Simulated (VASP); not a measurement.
# SiC (F-43m) in VASP: a series of runs, part 3 of 3

VASP 6.6.1.

## (4) G0W0 quasiparticle levels, PBE

POSCAR reads:

```
SiC
1.0
    0.0000000000      2.1790000000      2.1790000000
    2.1790000000      0.0000000000      2.1790000000
    2.1790000000      2.1790000000      0.0000000000
Si C
1 1
Direct
    0.0000000000      0.0000000000      0.0000000000
    0.2500000000      0.2500000000      0.2500000000
```

INCAR.step1 reads:

```
SYSTEM = SiC
PREC = Accurate
ENCUT = 500
EDIFF = 1E-8
ISMEAR = 0
SIGMA = 0.01
LREAL = .FALSE.
LASPH = .TRUE.
NELM = 100
ALGO = Normal
LWAVE = .TRUE.
LCHARG = .FALSE.
GGA = PE
```

INCAR.step2 reads:

```
SYSTEM = SiC
PREC = Accurate
ENCUT = 500
EDIFF = 1E-8
ISMEAR = 0
SIGMA = 0.01
LREAL = .FALSE.
LASPH = .TRUE.
NELM = 1
ALGO = Exact
LWAVE = .TRUE.
LCHARG = .FALSE.
GGA = PE
NBANDS = 809
LOPTICS = .TRUE.
ISTART = 1
```

INCAR.step3 reads:

```
SYSTEM = SiC
PREC = Accurate
ENCUT = 500
EDIFF = 1E-8
ISMEAR = 0
SIGMA = 0.01
LREAL = .FALSE.
LASPH = .TRUE.
ALGO = EVGW0
LWAVE = .FALSE.
LCHARG = .FALSE.
GGA = PE
NELMGW = 1
NBANDS = 809
ENCUTGW = 200
NOMEGA = 48
PRECFOCK = Fast
ISTART = 1
NBANDSGW = 12
```

KPOINTS reads:

```
regular mesh
0
G
  2 2 2
  0 0 0
```

Potentials or basis: VASP PAW PBE potentials, release 64 (Si_GW, C_GW).

Command:

```
cat potpaw_PBE.64/Si_GW/POTCAR potpaw_PBE.64/C_GW/POTCAR > POTCAR
cp INCAR.step1 INCAR
mpirun -np 1 vasp_std > vasp.out
cp INCAR.step2 INCAR
mpirun -np 1 vasp_std > vasp.out
cp INCAR.step3 INCAR
mpirun -np 1 vasp_std > vasp.out
```

OUTCAR:

```text
SYSTEM = SiC
   PREC = Accurate
   ENCUT = 500
   EDIFF = 1E-8
   ISMEAR = 0
   LREAL = .FALSE.
   LASPH = .TRUE.
   GGA = PE
   NELMGW = 1
   ENCUTGW = 200
   PRECFOCK = Fast
   ISTART = 1

 ion  position               nearest neighbor table
   1  0.000  0.000  0.000-   2 1.89   2 1.89   2 1.89   2 1.89
   2  0.250  0.250  0.250-   1 1.89   1 1.89   1 1.89   1 1.89

  LATTYP: Found a face centered cubic cell.
 ALAT       =     4.3580000000

  Lattice vectors:

 A1 = (   0.0000000000,   2.1790000000,   2.1790000000)
 A2 = (   2.1790000000,   0.0000000000,   2.1790000000)
 A3 = (   2.1790000000,   2.1790000000,   0.0000000000)

Analysis of symmetry for initial positions (statically):
=====================================================================
 Subroutine PRICEL returns:
 Original cell was already a primitive cell.

 Routine SETGRP: Setting up the symmetry group for a
 face centered cubic supercell.

 Subroutine GETGRP returns: Found 24 space group operations
 (whereof 24 operations were pure point group operations)
 out of a pool of 48 trial point group operations.

The static configuration has the point symmetry T_d .

Analysis of symmetry for dynamics (positions and initial velocities):
=====================================================================
 Subroutine PRICEL returns:
 Original cell was already a primitive cell.

 Routine SETGRP: Setting up the symmetry group for a
 face centered cubic supercell.

 Subroutine GETGRP returns: Found 24 space group operations
 (whereof 24 operations were pure point group operations)
 out of a pool of 48 trial point group operations.

The dynamic configuration has the point symmetry T_d .

 Subroutine INISYM returns: Found 24 space group operations
 (whereof 24 operations are pure point group operations),
 and found     1 'primitive' translations

----------------------------------------------------------------------------------------

                                     Primitive cell

  volume of cell :      20.6920

  direct lattice vectors                    reciprocal lattice vectors
     0.000000000  2.179000000  2.179000000    -0.229463056  0.229463056  0.229463056
     2.179000000  0.000000000  2.179000000     0.229463056 -0.229463056  0.229463056
     2.179000000  2.179000000  0.000000000     0.229463056  0.229463056 -0.229463056

  length of vectors
     3.081571352  3.081571352  3.081571352     0.397441672  0.397441672  0.397441672

  position of ions in fractional coordinates (direct lattice)
     0.000000000  0.000000000  0.000000000
     0.250000000  0.250000000  0.250000000

  ion indices of the primitive-cell ions
   primitive index   ion index
                 1           1
                 2           2

----------------------------------------------------------------------------------------

 KPOINTS: regular mesh

Automatic generation of k-mesh.
 Grid dimensions read from file:
 generate k-points for:    2    2    2

 Generating k-lattice:

  Cartesian coordinates                     Fractional coordinates (reciprocal lattice)
    -0.114731528  0.114731528  0.114731528     0.500000000  0.000000000  0.000000000
     0.114731528 -0.114731528  0.114731528     0.000000000  0.500000000  0.000000000
     0.114731528  0.114731528 -0.114731528     0.000000000  0.000000000  0.500000000

  Length of vectors
     0.198720836  0.198720836  0.198720836

  Shift w.r.t. Gamma in fractional coordinates (k-lattice)
     0.000000000  0.000000000  0.000000000

 Subroutine IBZKPT returns following result:
 ===========================================

 Found      3 irreducible k-points:

 Following reciprocal coordinates:
            Coordinates               Weight
  0.000000  0.000000  0.000000      1.000000
  0.500000  0.000000  0.000000      4.000000
  0.500000  0.500000  0.000000      3.000000
   k-points           NKPTS =      3   k-points in BZ     NKDIM =      8   number of bands    NBANDS=    809
   number of dos      NEDOS =    301   number of ions     NIONS =      2
   total plane-waves  NPLWV =  13824
   dimension x,y,z NGX =    24 NGY =   24 NGZ =   24
   dimension x,y,z NGXF=    48 NGYF=   48 NGZF=   48
   ions per type =               1   1
   NGX,Y,Z   is equivalent  to a cutoff of  12.95, 12.95, 12.95 a.u.
   NGXF,Y,Z  is equivalent  to a cutoff of  25.90, 25.90, 25.90 a.u.
 SYSTEM =  SiC
   PREC   = accura    normal or accurate (medium, high low for compatibility)
   ISTART =      1    job   : 0-new  1-cont  2-samecut
   ICHARG =      0    charge: 1-file 2-atom 10-const
   ISPIN  =      1    spin polarized calculation?
   LNONCOLLINEAR =      F non collinear calculations
   LSORBIT =      F    spin-orbit coupling
   LASPH  =      T    aspherical Exc in radial PAW
   ENCUT  =  500.0 eV  36.75 Ry    6.06 a.u.   5.62  5.62  5.62*2*pi/ulx,y,z
   NELM   =     60;   NELMIN=  2; NELMDL=  0     # of ELM steps
   EDIFF  = 0.1E-07   stopping-criterion for ELM
   LREAL  =      F    real-space projection
   EDIFFG = 0.1E-06   stopping-criterion for IOM
   NSW    =      0    number of steps for IOM
   IBRION =     -1    ionic relax: 0-MD 1-quasi-New 2-CG
   NFREE  =      0    steps in history (QN), initial steepest desc. (CG)
   ISIF   =      0    stress and relaxation
   ISYM   =      3    0-nonsym 1-usesym 2-fastsym
   POTIM  = 0.5000    time-step for ionic-motion
   TEBEG  =    0.0;   TEEND  =   0.0 temperature during run
   PSTRESS=    0.0 pullay stress
   NELECT =       8.0000    total number of electrons
   NUPDOWN=      -1.0000    fix difference up-down
   EMIN   =  10.00;   EMAX   =-10.00  energy-range for DOS
   EFERMI =   0.00;   METHOD = LEGACY
   ISMEAR =     0;   SIGMA  =   0.01  broadening in eV -4-tet -1-fermi 0-gaus
   EFERMI_NEDOS =   21; number of points for ismear=-14 and -15
   IALGO  =     38    algorithm
   IMIX   =      4    mixing-type and parameters
     AMIX     =   0.40;   BMIX     =  1.00
     AMIX_MAG =   1.60;   BMIX_MAG =  1.00
  volume/ion in A,a.u.               =      10.35        69.82
  Fermi-wavevector in a.u.,A,eV,Ry     =   1.192626  2.253736 19.352338  1.422357
  Thomas-Fermi vector in A             =   2.328660
   LORBIT       =      0    0 simple, 1 ext, 2 COOP (PROOUT), +10 PAW based schemes
   GGA     = PE    functional components
   LHFCALC =     T    Hartree Fock is set to
   PRECFOCK=fast      Normal, Fast or Accurate (Low or Medium for compatibility)
   ENCUT4O =  -1.0   cutoff for four orbital integrals eV
   NKREDX  =     1    reduce k-point grid by
   NKREDY  =     1    reduce k-point grid by
   NKREDZ  =     1    reduce k-point grid by
   AEXX    =    1.0000 exact exchange contribution
   HFSCREEN=    0.0000 screening length (either q_TF or 0.3 A-1)
   HFSCREENC=   0.0000 screening length for correlation (either q_TF or 0.3 A-1)
   ENCUTFOCK=  -1.0 apply spherical cutoff to Coloumb kernel
   IVDW    =     0    specifies the selected vdW correction
   LEPSILON=     F    determine dielectric tensor
   LRPA    =     F    only Hartree local field effects (RPA)
   LRPAFORCE           =     F    calculate RPA forces
   ENCUTGW             = 200.0    cutoff for response function in eV
   ENCUTGWSOFT         = 160.0    soft cutoff for Coulomb kernel in GW response function in eV
   ENCUTLF             =  -1.0    cutoff for local field effects
   NELMGW              =     1    number of iterations in solving QP/BSE equation
   NELMHF              =     1    number of iterations in the inner HF iteration
   NKREDLFX            =     1    NKREDLFY  =   1   NKREDLFZ  =   1
 non-spin polarized calculation
 Gauss-broadening in eV      SIGMA  =   0.01
  energy-cutoff  :      500.00
  volume of cell :       20.69
 maximum number of plane-waves:       544
 NGX is ok and might be reduce to    24
  NGX = 14; NGY = 14; NGZ = 14
   NGX = 11   NGY = 11   NGZ = 11
 maximum number of plane-waves:       138

 QP shifts <psi_nk| G(iteration)W_0 |psi_nk>: iteration 1
 for sc-GW calculations column KS-energies equals QP-energies in previous step
 and V_xc(KS)=  KS-energies - (<T + V_ion + V_H > + <T+V_H+V_ion>^1  + <V_x>^1)

 k-point   1 :       0.0000    0.0000    0.0000
  band No.  KS-energies  QP-energies   sigma(KS)   V_xc(KS)     V^pw_x(r,r')   Z            occupation Imag(sigma)

      1      -7.3380      -8.7659     -14.7014     -12.6184     -21.3543       0.6855       2.0000       0.9770
      2       8.3135       7.4783     -15.8995     -14.8289     -18.8161       0.7801       2.0000       0.1291
      3       8.3135       7.4783     -15.8995     -14.8289     -18.8161       0.7801       2.0000       0.1291
      4       8.3135       7.4783     -15.8995     -14.8289     -18.8161       0.7801       2.0000       0.1291
      5      14.4716      14.6489     -12.8380     -13.0634      -6.3706       0.7870       0.0000      -0.1857
      6      15.1513      15.3721     -11.1586     -11.4411      -5.0772       0.7814       0.0000      -0.1253
      7      15.1513      15.3721     -11.1586     -11.4411      -5.0772       0.7814       0.0000      -0.1253
      8      15.1513      15.3721     -11.1586     -11.4411      -5.0772       0.7814       0.0000      -0.1253
      9      22.3472      22.6779     -10.9793     -11.3701      -4.3303       0.8461       0.0000      -0.1654
     10      22.3472      22.6779     -10.9793     -11.3701      -4.3303       0.8461       0.0000      -0.1654
     11      24.3769      24.1840      -9.7434      -9.5153      -2.5991       0.8458       0.0000      -0.6490
     12      25.1518      25.0448     -10.1621     -10.0281      -2.7489       0.7980       0.0000      -0.6932

 k-point   2 :       0.5000    0.0000    0.0000
  band No.  KS-energies  QP-energies   sigma(KS)   V_xc(KS)     V^pw_x(r,r')   Z            occupation Imag(sigma)
[... 17 lines left out ...]
      1      -2.1456      -3.5921     -16.0022     -14.2374     -21.5509       0.8197       2.0000       1.0829
      2       0.2166      -0.9209     -13.8997     -12.4200     -18.0020       0.7687       2.0000       0.2213
      3       4.9554       3.9391     -14.7513     -13.4480     -18.0643       0.7798       2.0000       0.1309
      4       4.9554       3.9391     -14.7513     -13.4480     -18.0643       0.7798       2.0000       0.1309
      5       9.2508       9.0550     -10.5312     -10.2857      -5.0882       0.7978       0.0000      -0.0832
      6      12.2235      12.1755     -10.6810     -10.6224      -5.0161       0.8188       0.0000      -0.0943
      7      22.1307      22.4743     -12.3692     -12.8135      -4.7278       0.7735       0.0000      -0.5060
      8      22.1307      22.4743     -12.3692     -12.8135      -4.7278       0.7735       0.0000      -0.5060
      9      23.1815      23.7437     -13.4390     -14.1375      -6.0009       0.8049       0.0000      -0.4892
     10      27.8744      28.2079     -10.6685     -11.0979      -2.8467       0.7765       0.0000      -0.7796
     11      30.1164      30.6076     -12.1651     -12.7827      -4.6705       0.7953       0.0000      -0.4890
     12      30.1164      30.6076     -12.1651     -12.7827      -4.6705       0.7953       0.0000      -0.4890
```

Wall time 28 s (1 thread of Intel Xeon 6975P-C (Granite Rapids), shared host); peak memory 0.21 GiB.

What came out:

* Quasiparticle gap: 1.58 eV
* Least direct quasiparticle gap: 5.12 eV
* Band gap of the starting levels on the mesh: 0.94 eV
* Least direct gap of the starting levels on the mesh: 4.30 eV

Caveat: the k points lie up to 1.25 Å⁻¹ apart, too coarse for converged energies, forces and pressures; screening cutoff and mesh are small and nothing is extrapolated, so the quasiparticle values aren't converged.

A closer look at the VASP input:

There is a warning in the output of the VASP run above:

```
Automatic setting of frequency mesh for GW failed. Frequency mesh
properly not suitable for determining QP energies. Consider
increasing number of kpoints.
```

The frequency grid, with NOMEGA = 48 and OMEGAMAX left to VASP, is too coarse for a Kohn–Sham gap of 0.94 eV. The warning speaks of k-points, but it appears when OMEGAMAX/NOMEGA is more than about half the Kohn–Sham gap, and a denser frequency grid ends it on the same k mesh.

The run was repeated with these lines in the INCAR, and nothing else changed:

```
NOMEGA = 96
OMEGAMAX = 30
```

The warning no longer appears. A third run, with NOMEGA = 192, tests whether that is enough.

|  | first run | second run | third run |
| --- | --- | --- | --- |
| quasiparticle gap (eV) | 1.58 | 1.54 | 1.57 |
| least direct quasiparticle gap (eV) | 5.12 | 5.07 | 5.10 |

Here the coarse grid did little harm: the three values of the gap lie within 0.04 eV, and those of the direct gap within 0.05 eV. That could only be known by checking. The k mesh, the bands and the response cutoff are unchanged, so this says nothing about their convergence.

All runs used VASP 6.6.1, the later ones in a build with local bug fixes that don't change this comparison. The second took 32 s on one core of an Intel Xeon Platinum 8375C, on a shared host.
